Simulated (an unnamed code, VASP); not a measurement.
# GaSb in two plane-wave programs, part 2 of 2

One calculation is typed for both programs; each brings its own data sets. How far apart do they land? The cell is taken from a series of runs on this material, whose earlier steps may have relaxed, scaled, displaced or heated it; both programs get it as it stands.

VASP 6.6.1 and the unnamed code.

So far: Set-up; VASP: G0W0 gap, PBE0 form with 20 % exact exchange.

**3. The unnamed code: G0W0 gap, PBE0 form with 20 % exact exchange**

Level of this step: the unnamed code beside VASP: G0W0 on Kohn-Sham DFT, plane waves, PBE0 form with 20 % exact exchange (unnamed code).

The unnamed code runs on its PAW soft_1 files.

The same cell, functional and mesh now go to the unnamed code, which takes its cutoff from its data sets.

Contents of input.yaml:

```yaml
crystal:
  lattice:
    - [0.0, 3.059, 3.059]
    - [3.059, 0.0, 3.059]
    - [3.059, 3.059, 0.0]
  atoms:
    - { symbol: Ga, position: [0.0, 0.0, 0.0] }
    - { symbol: Sb, position: [0.25, 0.25, 0.25] }
kpoints:
  mp_grid: { grid: [6, 6, 6] }
hamiltonian:
  xc: { exchange: pbe, correlation: pbe, exx: { coeff: 0.2 } }
  pseudopotentials: { kind: paw, paw: { folder: soft_1 } }
scf:
  occupations: { method: fixed }
gw:
  n_empty_bands: 238
  ecut_chi: 150.0
  qp_bands: [v2, c2]
  qp_kpoints: band_edges
  screening: { model: contour_deformation }
```

Started as:

```console
> dft run input.yaml --threads 3 --pin off --max-ram 92160MiB --backend cuda --events-out ev --progress --plain --runs-dir out --devices 1 --max-vram 13GiB
```

Numbers of over 12 decimals in the logs are rounded to 6 here.

The log of the run:

```text
GPUs: using 1 of 1 available (devices: 1).
Engine: dft, x86_64-unknown-linux-gnu
Pseudopotentials: kind: paw
Pseudopotential: Ga, paw, valence charge 13, recommended cutoff 420 eV (normal), soft_1/Ga.paw
Pseudopotential: Sb, paw, valence charge 15, recommended cutoff 420 eV (normal), soft_1/Sb.paw
Functional definition: unnamed
  parameter a_1 = 0.2
  exchange = (1 - a_1)*pbe_x + a_1*exact_x
  correlation = pbe_c
davidson cushion auto → on  (no smearing: the cushion is to keep the highest requested band from converging to the state above it; pin scf.eigensolver.cushion to override)
device memory: the entry about to start is reckoned to put 0.6 GiB on a device that reports 40.1 GiB free (of which the cap on the GPU budget leaves the run 13.0 GiB)
GPU FFT provider: cuFFT
GPU libraries: cuBLAS 13.8.2, cuFFT 12.4.0, cuSOLVER 12.3.4
Crystal: 2 atoms, lattice volume = 57.249 Å³
Basis set: ecut = 420 eV, 1139 PW (Γ)
Bands: 18, of which v1, the nominal top of the filled ones, is band 14 counted from 1 (13 counted from 0)
Symmetry: 24 space group operations
Space group: F-43m (ITA 216), of the structure as read, at distance tolerance 3.9e-5 Å
k-points: 16 of 216 (time reversal used)
Non-local potential: Ga, projectors of the file, l = 0: 2, l = 1: 2, l = 2: 3, l = 3: 1
Non-local potential: Sb, projectors of the file, l = 0: 2, l = 1: 2, l = 2: 2, l = 3: 1
PAW form: soft (Blöchl's): semilocal exchange-correlation on the pseudo side does not see the compensation charge
PAW frozen core: Ga, regenerated for the run's functional, and the local potential with it (the file was generated under x = pbe(κ = 0.804, μ = 0.219515), c = pbe(β = 0.066725))
PAW frozen core: Sb, regenerated for the run's functional, and the local potential with it (the file was generated under x = pbe(κ = 0.804, μ = 0.219515), c = pbe(β = 0.066725))
PAW one-centre angular grid: Ga, 590 points (default); XC on 64 Gauss nodes
PAW one-centre angular grid: Sb, 590 points (default); XC on 64 Gauss nodes
Initial density: superposition of atomic densities (chi_scale 0.1, normalization cell, long waves kept (reshape's long-wave potential 0.00 eV rms))
Initial wavefunctions: pseudopotential atomic-orbital guess
GPU buffer pool allocated for 27000 grid points (all kernels)
GPU transforms: local potential and band sums: pruned to the plane-wave sphere, on 30×30×30
Functional: x = pbe(κ = 0.804, μ = 0.219515), c = pbe(β = 0.066725), warm-up for x = 0.8 pbe(κ = 0.804, μ = 0.219515) + 0.2 exact, c = pbe(β = 0.066725)
SCF iter   1: F=—  HF=-10267.896012 eV  |F-HF|=—  |Δ(HF+E_count)|=         —  Δρ=3.18e-2  dr2=4.06e-1  ethr=1.00e-1  ⟨swp⟩=5.1  Hψ=850  notcnv=0
preconditioner: auto → none  [insulator: Δε(μ)=0.001 eV  Ē_g=14.789 eV  n_scr=14 (ndim 8)  ℏωp=20.8 eV  f_vac=0.007]
SCF iter   2: F=—  HF=-10267.882071 eV  |F-HF|=—  |Δ(HF+E_count)|=   1.39e-2  Δρ=1.59e-2  dr2=8.46e-2  ethr=1.45e-3  ⟨swp⟩=4.6  Hψ=852  notcnv=0  defer=3
SCF iter   3: F=—  HF=-10267.887851 eV  |F-HF|=—  |Δ(HF+E_count)|=   5.78e-3  Δρ=4.63e-3  dr2=1.73e-2  ethr=3.02e-4  ⟨swp⟩=3.1  Hψ=760  notcnv=0
iter 4 solved again at ethr=9.85e-7 eV; its pass at ethr=6.18e-5 eV (dr2=2.76e-4 eV) is discarded
SCF iter   4: F=—  HF=-10267.880818 eV  |F-HF|=—  |Δ(HF+E_count)|=   7.03e-3  Δρ=7.96e-4  dr2=2.76e-4  ethr=9.85e-7  ⟨swp⟩=3.2  Hψ=1625  notcnv=0
SCF iter   5: F=—  HF=-10267.880733 eV  |F-HF|=—  |Δ(HF+E_count)|=   8.51e-5  Δρ=4.95e-4  dr2=5.55e-5  ethr=9.85e-7  ⟨swp⟩=3.2  Hψ=823  notcnv=0
SCF iter   6: F=—  HF=-10267.880748 eV  |F-HF|=—  |Δ(HF+E_count)|=   1.52e-5  Δρ=9.79e-5  dr2=2.94e-6  ethr=1.98e-7  ⟨swp⟩=3.7  Hψ=849  notcnv=0
SCF iter   7: F=—  HF=-10267.880747 eV  |F-HF|=—  |Δ(HF+E_count)|=   5.97e-7  Δρ=2.15e-5  dr2=2.10e-7  ethr=1.05e-8  ⟨swp⟩=4.0  Hψ=949  notcnv=0
SCF iter   8: F=-10267.880748 eV  HF=-10267.880748 eV  |F-HF|=1.77e-8  |Δ(HF+E_count)|=   9.84e-8  Δρ=6.32e-6  dr2=1.27e-8  ethr=7.49e-10  ⟨swp⟩=3.6  Hψ=779  notcnv=0
SCF 1 converged in 8 iterations: F = -10267.880748 eV  dr2 = 1.27e-8
  greatest PAW one-centre occupation: 0.995 electrons in one spin orbital (limit 2), on the Sb atom at site 1 (counted from 0), in its partial waves of l = 2
device memory: the entry about to start is reckoned to put 1.3 GiB on a device that reports 41.7 GiB free (of which the cap on the GPU budget leaves the run 13.0 GiB)
GPU FFT provider: cuFFT
GPU libraries: cuBLAS 13.8.2, cuFFT 12.4.0, cuSOLVER 12.3.4
Initial density: handed on by an earlier stage of this run
Initial wavefunctions: those handed on with the density
GPU buffer pool allocated for 27000 grid points (all kernels)
GPU transforms: local potential and band sums: pruned to the plane-wave sphere, on 30×30×30
Functional: x = 0.8 pbe(κ = 0.804, μ = 0.219515) + 0.2 exact, c = pbe(β = 0.066725)
[...]
SCF iter   6: F=-10271.133677 eV  HF=-10271.133677 eV  |F-HF|=2.49e-7  |Δ(HF+E_count)|=   1.21e-6  Δρ=2.62e-5  dr2=3.18e-6  ethr=1.70e-8  ⟨swp⟩=3.9  Hψ=958  notcnv=0
SCF 2 stopped early in 6 iterations: F = -10271.133677 eV  dr2 = 3.18e-6
hybrid outer 1: dexx = +7.605e-3 eV, tail = 2.61e-5 eV
GPU FFT provider: cuFFT
GPU libraries: cuBLAS 13.8.2, cuFFT 12.4.0, cuSOLVER 12.3.4
GPU buffer pool allocated for 27000 grid points (all kernels)
[...]
NSCF: frozen V_eff on 1 k-points
device memory: the entry about to start is reckoned to put 0.3 GiB on a device that reports 33.9 GiB free (of which the cap on the GPU budget leaves the run 13.0 GiB)
NSCF: frozen V_eff on 1 k-points
hybrid SCF converged: 2 outer / 9 inner (+8 warm-up), last move |dexx| = 6.48e-7 eV, tail = 9.03e-8 eV
Stability not checked: this state was not tested for a lower state beside it, because the functional holds exact exchange (a hybrid, or Hartree-Fock), whose exchange loop this test does not read (fock_operator; see scf.lower_state_search)
Free energy (F): -10271.133656 eV
Frozen-core exchange: fock
Harris-Foulkes:  -10271.133656 eV  (|F-HF|=1.02e-8)
Internal energy: -10271.133656 eV  (E = F + TS)
E sigma→0 (E₀):  -10271.133656 eV
Fermi energy:    7.320705 eV
--- Per-component energies (eV) ---
  E_band       = -316.606876
  E_kinetic    = 273.991969
  E_local      = -3380.912771  (includes V_loc(G=0)·N_el)
  E_nonlocal   = 297.846773
  E_hartree    = 1735.720176
  E_xc         = -131.274566
  E_vxc        = -118.662011  (∫ρ·V_xc dr)
  E_exx        = -80.150154  (= α·E_x^exact, valence–valence)
  E_paw        = -6492.521118  (= ΣΔE_a)
  E_vpaw       = -700.006690  (= ΣTr[D̂ρ^β])
  E_aug_tail   = -0.000082  (compensation charges beyond the density's cutoff)
  E_ewald      = -2493.919138
  E_core_change = 0.085254  (= ΣΔE_core)
  E_smearing   = -0.000000  (= −TS)
  E_closure    = 0.000000  (closes the sum)
  Σ components = -10271.133656   (vs F -10271.133656, Δ=0.00e0)
--- Band table (eV; the first three rows and the last of 16) ---
  k-point 0: bands = [... 10 lower, -5.1767, 7.3207, 7.3207, 7.3207, 8.4238, 11.1234]
  k-point 1: bands = [... 10 lower, -4.8707, 4.5121, 6.8940, 6.8940, 9.3314, 11.7032]
  k-point 2: bands = [... 10 lower, -4.0493, 1.7232, 6.2954, 6.2954, 8.8817, 12.1757]
  k-point 15: bands = [... 10 lower, -2.4471, 0.0401, 3.8482, 4.0455, 10.9248, 11.1538]
  guard bands above this table: 2 of the run's 18 bands. The solve was not asked for them (output.publish_guard_bands: true or output.eigenvalues: true publishes all)
--- G₀W₀: contour deformation, 7 samples at zero and on the imaginary axis and 2 off it, 216 q-points, 238 empty bands' worth ---
  eigenvalues of the whole cell's RPA ε∞ on this k-mesh (on a slab, of 1 + 4πα/V) = 18.5909, 18.5909, 18.5909; static W/v taken at q = 0 is 0.053790
  bands read: the sum over 252 bands ends inside a degenerate multiplet in 1 slot, whose members it reads at an even weight; the widest, k=4: bands 252 to 253 (counted from 1) at 1/2 each
  gw.qp_kpoints: band_edges: 8 of 16 stored k-points solved, in 1 pass; an edge of the gap read off the rows below is read off those points alone
    valence top: of the k-points left out ik 8 came nearest to being solved in a further pass, in band 14 (counted from 1, as in the quasiparticle table): it holds the edge there only if its correction is more favourable than any solved in that band by at least 0.549 eV; those differ by 0.044 eV
    conduction bottom: of the k-points left out ik 10 came nearest to being solved in a further pass, in band 15 (counted from 1, as in the quasiparticle table): it holds the edge there only if its correction is more favourable than any solved in that band by at least 0.903 eV; those differ by 0.222 eV
    ik  band        ε_KS         Σx   Σc(E_QP)       V_xc       Z   E_QP_lin       E_QP  E_QP is
     0    13      7.3207   -15.2756     0.5464   -14.5890  0.7904     7.1803     7.1806  root
     0    14      7.3207   -15.2756     0.5464   -14.5890  0.7904     7.1803     7.1806  root
     0    15      8.4238   -11.8687    -3.7205   -15.4324  0.7954     8.2673     8.2670  root
     0    16     11.1234    -7.5209    -3.8738   -11.0450  0.7819    10.7761    10.7737  root
     1    13      6.8940   -14.9879     0.6411   -14.2117  0.7878     6.7586     6.7589  root
     1    14      6.8940   -14.9879     0.6411   -14.2117  0.7878     6.7586     6.7589  root
     1    15      9.3314    -9.8420    -3.6478   -13.2358  0.7924     9.0784     9.0774  root
     1    16     11.7032    -7.6447    -4.0252   -11.3058  0.7761    11.3418    11.3392  root
     2    13      6.2954   -14.8623     0.8502   -13.8854  0.7831     6.1684     6.1687  root
     2    14      6.2954   -14.8623     0.8502   -13.8854  0.7831     6.1684     6.1687  root
     2    15      8.8817    -9.3076    -3.5470   -12.5779  0.7956     8.6062     8.6050  root
     2    16     12.1757    -7.1388    -4.1451   -10.8922  0.7723    11.7875    11.7841  root
     3    13      6.0655   -14.8546     0.9384   -13.7905  0.7811     5.9395     5.9398  root
     3    14      6.0655   -14.8546     0.9384   -13.7905  0.7811     5.9395     5.9398  root
     3    15      8.6789    -9.3409    -3.4984   -12.5586  0.7966     8.3994     8.3982  root
     3    16     12.1431    -6.8414    -4.1107   -10.5512  0.7745    11.7458    11.7423  root
     4    13      6.2240   -14.5994     0.8228   -13.6510  0.7827     6.0982     6.0985  root
     4    14      6.2240   -14.5994     0.8228   -13.6510  0.7827     6.0982     6.0985  root
     4    15      9.9447    -8.0948    -3.6228   -11.3805  0.7901     9.6093     9.6074  root
     4    16     11.0608    -9.2863    -3.9910   -12.9551  0.7839    10.7404    10.7385  root
     6    13      4.5606   -14.3415     1.2967   -12.9670  0.7645     4.4826     4.4828  root
     6    14      5.5587   -14.6258     1.0920   -13.4159  0.7763     5.4405     5.4408  root
     6    15      9.9893    -8.5151    -3.6948   -11.8718  0.7908     9.6530     9.6511  root
     6    16     12.0834    -7.1315    -4.1811   -10.9031  0.7736    11.6775    11.6739  root
     9    13      4.9655   -14.4491     1.2997   -13.0463  0.7690     4.8622     4.8625  root
     9    14      4.9655   -14.4491     1.2997   -13.0463  0.7690     4.8622     4.8625  root
     9    15      9.1792    -7.2899    -3.4324   -10.3436  0.7973     8.8027     8.8005  root
     9    16     10.4178    -6.7041    -3.8151   -10.0989  0.7925    10.0005     9.9975  root
    12    13      4.5101   -14.4282     1.4751   -12.8572  0.7629     4.4141     4.4144  root
    12    14      4.5101   -14.4282     1.4751   -12.8572  0.7629     4.4141     4.4144  root
    12    15      9.1353    -7.4396    -3.4510   -10.5151  0.7968     8.7620     8.7598  root
    12    16      9.4664    -6.2931    -3.5595    -9.4084  0.8002     9.0253     9.0222  root
```

Wall time 49 s (1 × NVIDIA H100 80GB HBM3 (shared by up to 6 runs) with 3 threads of AMD EPYC 7R13 (Zen 3), shared host); peak memory 1.6 GiB.

In the SCF lines HF is the Harris–Foulkes energy and dr2 the Hartree energy of the density residual, in eV; the loop may stop once dr2 is under the threshold and the program's other checks hold. Hψ counts applications of the Hamiltonian.

**4. Differences**

Known differences besides the potentials themselves: exact exchange at q = 0 is treated differently, which shows on coarse meshes; VASP keeps PBE cores, the unnamed code makes them for the functional; fixed occupations in the unnamed code, narrow Gaussian smearing in VASP; the cutoff is 420 eV in the unnamed code and 430 eV in VASP; the unnamed code integrates over frequency by contour deformation, VASP on a grid of NOMEGA points; the unnamed code's G0W0 levels solve the quasiparticle equation, VASP's are linearised. Total energies have different zeros and are not compared.

Both answers:

| quantity | unnamed code | VASP | difference |
| --- | --- | --- | --- |
| G0W0 gap on the mesh (eV) | 1.09 | 1.29 | -0.21 |
| Kohn-Sham gap under it (eV) | 1.10 | 1.42 | -0.32 |

**5. Results**

```json
{
  "difference in G0W0 gap on the mesh (G0W0 gap, PBE0 form with 20 % exact exchange)": "-0.21 eV"
}
```

The difference in G0W0 gap on the mesh is -0.21 eV (G0W0 gap, PBE0 form with 20 % exact exchange). What causes the difference of the G0W0 gap, PBE0 form with 20 % exact exchange pair stays open here. How closely two codes agree says nothing of how well the functional describes the real material.

**Correction: the share of exact exchange, and the frequency grid**

The input and log of the run discussed here aren't shown above.

The two programs did not start from the same functional. The comparison was meant to have 20 % exact exchange, as the headings say and as the unnamed code was given, but the INCAR of VASP's G0W0 run has AEXX = 0.25. That is a valid input, so VASP had no reason to object, and the first comparison says nothing about the programs. The ground state, the empty bands and the GW step all have to be run again with the right share.

The frequency grid is coarse too. NOMEGA = 64 has to cover frequencies up to 194 eV, and near 10 eV its points are 0.51 eV apart. A coarse grid also brings a wide broadening, because the default CSHIFT goes as OMEGAMAX/NOMEGA, and that shifts the quasiparticle levels.

The rerun takes more frequencies, sets the end of the grid's dense part (OMEGAMAX), and fixes CSHIFT so that grid and broadening can be tested one at a time. After a fresh ground state and empty bands, the GW step runs with these changes:

```diff
-AEXX = 0.25
+AEXX = 0.2
-NOMEGA = 64
+NOMEGA = 384
+MAXMEM = 1400
+OMEGAMAX = 30
+CSHIFT = 0.2
```

MAXMEM only caps each rank's memory. Started by `mpirun -np 32 vasp_std`, it gives these band edges in OUTCAR:

```text
 k-point   1 :       0.0000    0.0000    0.0000
  band No.  KS-energies  QP-energies   sigma(KS)   V_xc(KS)     V^pw_x(r,r')   Z            occupation Imag(sigma)
    ...
     14       3.2744       3.1383     -12.2960     -12.1232     -12.7914       0.7877       2.0000       0.0011
     15       4.3979       4.3013     -11.6209     -11.4988      -7.9507       0.7905       0.0000      -0.0615
```

One finer run alone wouldn't show convergence, so it is part of a series:

| run | NOMEGA | OMEGAMAX (eV) | CSHIFT (eV) | spacing near 10 eV (eV) | gap (eV) |
| --- | --- | --- | --- | --- | --- |
| first run | 64 | default | default | 0.51 | 1.293 |
| with AEXX mended | 64 | default | default | 0.41 | 1.187 |
| test | 192 | 30 | 0.4 | 0.30 | 1.177 |
| test | 192 | 30 | 0.2 | 0.30 | 1.163 |
| rerun | 384 | 30 | 0.2 | 0.15 | 1.163 |

Doubling the grid from 192 to 384 points moves the gap by under 1 meV. Halving the broadening from 0.4 to 0.2 eV moves it by 14 meV. So the frequency integration is now good to about 0.02 eV. The first run was on 8 MPI ranks of Intel Xeon 6975P-C (Granite Rapids), shared host. The new runs used another build of VASP 6.6.1, on 32 MPI ranks of AMD EPYC (Zen 3) in a virtual machine, shared host.

The quasiparticle gap on this mesh is 1.16 eV, not 1.29 eV: the first set-up put it 0.13 eV (11 %) too high. The reruns keep the bands, response cutoff and k mesh of the first, so they say nothing about convergence in those.

Beside the unnamed code, whose run is unchanged:

| quantity (eV) | unnamed code | VASP, first | VASP, rerun | difference, first | difference, rerun |
| --- | --- | --- | --- | --- | --- |
| G0W0 gap | 1.09 | 1.29 | 1.16 | -0.21 | -0.08 |
| starting gap | 1.10 | 1.42 | 1.12 | -0.32 | -0.02 |

The two programs' G0W0 gaps were 0.21 eV apart, and now are 0.08 eV apart. Most of the first difference came from VASP's set-up.

[Lines on the potential files, build, host, timing and source positions are cut from VASP's logs without a mark.]

[Logs are printed without paths, hosts, clocks, repeated set-up lines and the standing remarks that a program may print on its own settings, such as how far it seeks lower states.]

[Hosts, paths, dates, database ids (printed as entryN), source tags and the programs' standing remarks are cut or masked in the printed files.]

[VASP runs that did not converge can be left out without a line of their own.]
